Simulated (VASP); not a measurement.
# The low-index faces of Ti, part 3 of 5

How do surface energy, work function and relaxation of Ti depend on the face?

VASP 6.6.1; PBEsol; plane waves and PAW (Ti).

So far. Step 3 (The bulk reference, job self-consistent run, k-mesh …): The run ends at a pressure of 0.01 GPa. Step 4 (Relaxing the slab, 8 atoms, face Ti(0001)): The run ended after 7 ionic steps, 0.118 eV below its first step, once the forces on the free atoms met EDIFFG = -0.03.

### 5. Potential and states of the slab, 8 atoms, face Ti(0001)

A static run writes the electrostatic potential without exchange and correlation (LVHAR), which is flat in the vacuum and gives the level to count from. The dipole correction cancels the field that unlike faces would set up across the vacuum.

INCAR reads:

```
SYSTEM = Ti
PREC = Normal
ENCUT = 320
EDIFF = 1E-06
NELM = 120
ISMEAR = 1
SIGMA = 0.15
LREAL = .FALSE.
ALGO = Fast
GGA = PS
NBANDS = 24
LASPH = .TRUE.
LORBIT = 11
LWAVE = .FALSE.
LCHARG = .TRUE.
KPAR = 4
IDIPOL = 3
LDIPOL = .TRUE.
DIPOL = 0.5 0.5 0.5
LVHAR = .TRUE.
LVACPOTAV = .TRUE.
NEDOS = 1500
```

POSCAR reads:

```
Ti
1.0
    2.8915114989      0.0000000000      0.0000000000
    1.4457557494      2.5041224134      0.0000000000
    0.0000000000      0.0000000000     30.9874539436
Ti
8
Direct
    0.6666666700      0.6666666700      0.2446873218
    0.0000000000      0.0000000000      0.3132267270
    0.6666666700      0.6666666700      0.3893298428
    0.0000000000      0.0000000000      0.4630496892
    0.6666666700      0.6666666700      0.5369503108
    0.0000000000      0.0000000000      0.6106701572
    0.6666666700      0.6666666700      0.6867732730
    0.0000000000      0.0000000000      0.7553126782
```

KPOINTS reads:

```
Automatic mesh
0
Gamma
12 12 1
0 0 0
```

Potentials, in the order of the species: Ti (PBE family, release 64).

Started as:

```console
$ mpirun -np 4 vasp_std
```

The log of the run:

```text
[... set-up lines as in an earlier step ...]
 entering main loop
       N       E                     dE             d eps       ncg     rms          rms(c)
DAV:   1     0.110479782786E+03    0.11048E+03   -0.78804E+03   912   0.746E+02
DAV:   2    -0.576361763093E+02   -0.16812E+03   -0.15720E+03  1016   0.197E+02
DAV:   3    -0.741540282561E+02   -0.16518E+02   -0.15458E+02  1304   0.619E+01
DAV:   4    -0.750827633491E+02   -0.92874E+00   -0.90021E+00  1416   0.155E+01
DAV:   5    -0.751169058159E+02   -0.34142E-01   -0.33896E-01  1384   0.269E+00    0.340E+01
RMM:   6    -0.101601198539E+03   -0.26484E+02   -0.81940E+01  1613   0.723E+01    0.219E+01
RMM:   7    -0.117735156498E+03   -0.16134E+02   -0.11389E+02  1503   0.701E+01    0.225E+01
RMM:   8    -0.729665087490E+02    0.44769E+02   -0.24201E+01  1131   0.270E+01    0.171E+01
RMM:   9    -0.679088530545E+02    0.50577E+01   -0.11854E+01  1425   0.112E+01    0.127E+01
RMM:  10    -0.676115939991E+02    0.29726E+00   -0.65594E+00  1337   0.989E+00    0.124E+01
RMM:  11    -0.672972755034E+02    0.31432E+00   -0.14531E+01  1450   0.176E+01    0.987E+00
RMM:  12    -0.655923234683E+02    0.17050E+01   -0.27587E+00  1328   0.655E+00    0.773E+00
RMM:  13    -0.646794059186E+02    0.91292E+00   -0.21692E+00  1416   0.401E+00    0.497E+00
RMM:  14    -0.646846875153E+02   -0.52816E-02   -0.46662E-01  1328   0.232E+00    0.486E+00
RMM:  15    -0.644318562836E+02    0.25283E+00   -0.32288E+00  1636   0.624E+00    0.295E+00
RMM:  16    -0.642469114026E+02    0.18494E+00   -0.43102E-01  1274   0.253E+00    0.654E-01
RMM:  17    -0.643266646327E+02   -0.79753E-01   -0.13980E-01  1336   0.128E+00    0.172E+00
RMM:  18    -0.642631142202E+02    0.63550E-01   -0.81877E-02  1341   0.905E-01    0.614E-01
RMM:  19    -0.642740063064E+02   -0.10892E-01   -0.22086E-02  1223   0.642E-01    0.854E-01
RMM:  20    -0.642591937874E+02    0.14813E-01   -0.26108E-02  1383   0.520E-01    0.282E-01
RMM:  21    -0.642604252906E+02   -0.12315E-02   -0.15311E-02  1456   0.311E-01    0.201E-01
RMM:  22    -0.642601017549E+02    0.32354E-03   -0.28782E-03  1439   0.199E-01    0.162E-01
RMM:  23    -0.642598104432E+02    0.29131E-03   -0.85112E-04  1328   0.164E-01    0.134E-01
RMM:  24    -0.642595241124E+02    0.28633E-03   -0.88082E-04  1237   0.136E-01    0.637E-02
RMM:  25    -0.642595103857E+02    0.13727E-04   -0.39181E-04  1405   0.614E-02    0.159E-02
RMM:  26    -0.642596408521E+02   -0.13047E-03   -0.75293E-04  1259   0.396E-02    0.312E-02
RMM:  27    -0.642596641994E+02   -0.23347E-04   -0.58105E-05  1341   0.507E-02    0.310E-02
RMM:  28    -0.642597231673E+02   -0.58968E-04   -0.60269E-04  1308   0.214E-02    0.158E-02
RMM:  29    -0.642597312285E+02   -0.80612E-05    0.10445E-04  1281   0.181E-02    0.683E-03
RMM:  30    -0.642597740118E+02   -0.42783E-04   -0.30517E-04  1266   0.133E-02    0.172E-02
RMM:  31    -0.642597566583E+02    0.17354E-04    0.16027E-04   931   0.890E-03    0.923E-03
RMM:  32    -0.642597903149E+02   -0.33657E-04   -0.30478E-04  1110   0.115E-02    0.175E-03
RMM:  33    -0.642597851547E+02    0.51602E-05    0.86296E-05   845   0.631E-03    0.184E-03
RMM:  34    -0.642598124957E+02   -0.27341E-04   -0.25000E-04   827   0.479E-03    0.133E-03
RMM:  35    -0.642598075048E+02    0.49909E-05    0.54971E-05   799   0.442E-03    0.635E-04
RMM:  36    -0.642598292699E+02   -0.21765E-04   -0.21611E-04   625   0.316E-03    0.411E-04
RMM:  37    -0.642598263023E+02    0.29676E-05    0.30100E-05   566   0.291E-03    0.467E-04
RMM:  38    -0.642598452239E+02   -0.18922E-04   -0.18880E-04   569   0.294E-03    0.494E-04
RMM:  39    -0.642598437709E+02    0.14530E-05    0.15429E-05   633   0.312E-03    0.541E-04
RMM:  40    -0.642598605598E+02   -0.16789E-04   -0.16767E-04   510   0.288E-03    0.575E-04
RMM:  41    -0.642598602632E+02    0.29662E-06    0.32090E-06   523   0.288E-03
 -----------------------------------------------------------------------------
|                                                                             |
|           W    W    AA    RRRRR   N    N  II  N    N   GGGG   !!!           |
|           W    W   A  A   R    R  NN   N  II  NN   N  G    G  !!!           |
|           W    W  A    A  R    R  N N  N  II  N N  N  G       !!!           |
|           W WW W  AAAAAA  RRRRR   N  N N  II  N  N N  G  GGG   !            |
|           WW  WW  A    A  R   R   N   NN  II  N   NN  G    G                |
|           W    W  A    A  R    R  N    N  II  N    N   GGGG   !!!           |
|                                                                             |
|     Did not find any points to average over, which means that no vacuum     |
|     field-free region was found. Please increase the size of  your cell     |
|     in the dimension of the dipole correction to obtain accurate            |
|     workfunction values.                                                    |
|                                                                             |
 -----------------------------------------------------------------------------

   1 F= -.64259860E+02 E0= -.64261040E+02  d E =0.354064E-02
```

Wall time 67 s (4 MPI ranks of AMD EPYC 7R43, shared host); peak memory 0.54 GiB.

OUTCAR, selected parts (step 5):

```text
   NELECT =      32.0000    total number of electrons

 dipolmoment           0.000000      0.000000     -0.000000 electrons x Angstroem

 E-fermi :   0.1851

 k-point     1 :       0.0000    0.0000    0.0000
  band No.  band energies     occupation
    ...
      4      -4.4572      2.00000
      5      -3.7453      2.00000
      6      -3.1810      2.00000
      7      -2.8102      2.00000
      8      -2.6477      2.00000
      9       0.3452     -0.06148
     10       0.3932     -0.06446
     11       0.6258     -0.00026
     12       0.7441     -0.00000
     13       0.7777     -0.00000
    ...

  Total       -0.8544692     -0.8544692     -0.4194284      0.0000000      0.0000000      0.0000000
  in kB       -6.1015564     -6.1015564     -2.9950360      0.0000000      0.0000000      0.0000000
  external PRESSURE =      -5.0660496 kB  Pullay stress =       0.0000000 kB

 POSITION                                       TOTAL-FORCE (eV/Angst)
 -----------------------------------------------------------------------------------
      2.89151      1.66941      7.58224        -0.000000     -0.000000     -0.003640
      0.00000      0.00000      9.70610        -0.000000     -0.000000      0.055068
      2.89151      1.66941     12.06434         0.000000      0.000000     -0.025409
      0.00000      0.00000     14.34873        -0.000000      0.000000      0.006831
      2.89151      1.66941     16.63872         0.000000     -0.000000     -0.006831
      0.00000      0.00000     18.92311        -0.000000     -0.000000      0.025409
      2.89151      1.66941     21.28136         0.000000     -0.000000     -0.055068
      0.00000      0.00000     23.40522         0.000000      0.000000      0.003640
 -----------------------------------------------------------------------------------
    total drift:                                0.000001      0.000000     -0.000009

  FREE ENERGIE OF THE ION-ELECTRON SYSTEM (eV)
  ---------------------------------------------------
  free  energy   TOTEN  =       -64.2598602632 eV

  energy  without entropy=      -64.2634009063  energy(sigma->0) =      -64.26104048

 vacuum level on the upper side and lower side of the slab         4.663         4.663

[... 8 parts as in an earlier step ...]

[... 9 further parts left out ...]
```

Numbers from this step:

```yaml
electronic_cycles: 41
free_energy_toten: -64.2599 eV
energy_at_zero_smearing: -64.2610 eV
fermi_energy: 0.1851 eV
dipole_moment: 0, 0, 0 e·Å
vacuum_levels: 4.663, 4.663 eV
work_functions_of_the_upper_and_lower_face: 4.478, 4.478 eV
```

The planar average of the electrostatic potential oscillates, so the rows of the table below give means over windows of 2.32 Å about each position, cut where the curve ends. Its maxima inside the range that stand out by 2 % of the span (Å: eV): 8.6: -1.71, 10.8: -0.318, 13.2: -0.810, 15.5: -0.707, 17.8: -0.810, 20.1: -0.318, 22.4: -1.71. Its minima: 7.5: -5.57, 9.7: -5.42, 12.1: -5.39, 14.4: -5.43, 16.6: -5.43, 18.9: -5.39, 21.2: -5.42, 23.5: -5.57.

Zero at the Fermi level. Table of planar average of the electrostatic potential by height; means over each step:

```
height (Å)  planar average of the electrostatic potential (eV)
      1.16                                                4.48
      3.48                                                4.46
      5.80                                                2.33
      8.12                                               -3.70
     10.44                                               -3.03
     12.76                                               -3.26
     15.08                                               -3.25
     17.40                                               -3.28
     19.72                                               -3.02
     22.04                                               -3.69
     24.36                                              -0.972
     26.68                                                4.38
     29.00                                                4.48
```

Density of states in the PAW spheres, an atom over height of the layer and energy from the Fermi level.

Ten even steps from '_' (0.00 states/eV) to '@' (1.86 states/eV), each cell a mean:
```
@@##@@@@@@@@##@@
@@++********++@@
##==++====++==##
**##@@%%%%@@##**
##%%++****++%%##
====++++++++====
++************++
==++==++++==++==
::------------::
......::::......
................
____........____
________________
________________
________________
________________
________________
________________
________________
________________
________________
________________
```
Columns: height of the layer (Å) from 7.6 to 23.4 (not evenly spaced); rows upwards: energy from the Fermi level (eV) from -7.9 to 0.5.

Force by atom:

```
atom  x (eV/Å)  y (eV/Å)  z (eV/Å)    size
 Ti1    0.0000    0.0000   -0.0036  0.0036
 Ti2    0.0000    0.0000    0.0551  0.0551
 Ti3    0.0000    0.0000   -0.0254  0.0254
 Ti4    0.0000    0.0000    0.0068  0.0068
 Ti5    0.0000    0.0000   -0.0068  0.0068
 Ti6    0.0000    0.0000    0.0254  0.0254
 Ti7    0.0000    0.0000   -0.0551  0.0551
 Ti8    0.0000    0.0000    0.0036  0.0036
```

Valence density in the ca plane at fractional y = 0.000, with atoms of Ti within 0.2 Å of it. It is the smooth field of the valence electrons, not physical close to the nuclei.

Values in units of 1e-1 e/Å³, 5 rows by 16 columns, each cell a mean:
```
2.1 4.7 5.3 2.1 2.2 2.3 6.8 2.9 2.0 2.4 4.2 5.9 0.6 0.1 0.0 0.0
1.9 2.1 2.2 1.8 2.2 1.8 2.4 1.8 1.9 2.2 2.3 2.0 0.5 0.1 0.0 0.0
1.9 1.8 1.8 1.8 2.5 1.8 1.9 1.7 2.1 2.2 2.1 1.5 0.5 0.1 0.0 0.0
1.9 2.6 2.8 1.9 2.1 1.9 3.3 1.9 1.9 2.2 2.7 2.8 0.5 0.1 0.0 0.0
2.1 5.7 6.6 2.1 2.2 2.5 8.5 3.4 2.1 2.5 4.9 7.4 0.6 0.1 0.0 0.0
```
Columns run along c (16.0 Å, from fractional 0.40 to 0.92 of the cell), rows up along a (2.9 Å). Atoms in or near the plane, at fractional coordinates: Ti at (0.46, 0.00), Ti at (0.61, 0.00), Ti at (0.76, 0.00).

Only the dipole across the slab is computed (IDIPOL = 3); zeros along the plane are no results.

This run ends 0.054 eV above the last step of the relaxation at the same geometry, so it did not reach the same electronic state, and its levels are doubtful.

The map of layer states is cut here 0.5 eV above the Fermi level, so it leaves out the states above that.

The vacuum level lies 4.48 eV above the Fermi level at the upper face; both faces agree, as the slab has next to no dipole.

The program found no field-free point at its default tolerance, but its printed level agrees with the flat part of the planar average.

On this mesh the fine structure of the density of states is sampling noise, and high empty states may be cut by the number of bands.

(Continued in part 4 of 5.)

[Lines on the potential files, build, host, timing and source positions are cut from VASP's logs without a mark.]

[Logs are printed without paths, hosts, clocks, repeated set-up lines and the standing remarks that a program may print on its own settings, such as how far it seeks lower states.]

[Hosts, paths, dates, database ids (printed as entryN), source tags and the programs' standing remarks are cut or masked in the printed files.]

[Runs that stopped without an error message from VASP are left out.]

[In band tables of VASP the shares of atoms and orbitals are scaled to a sum of 1 inside the atoms' spheres.]
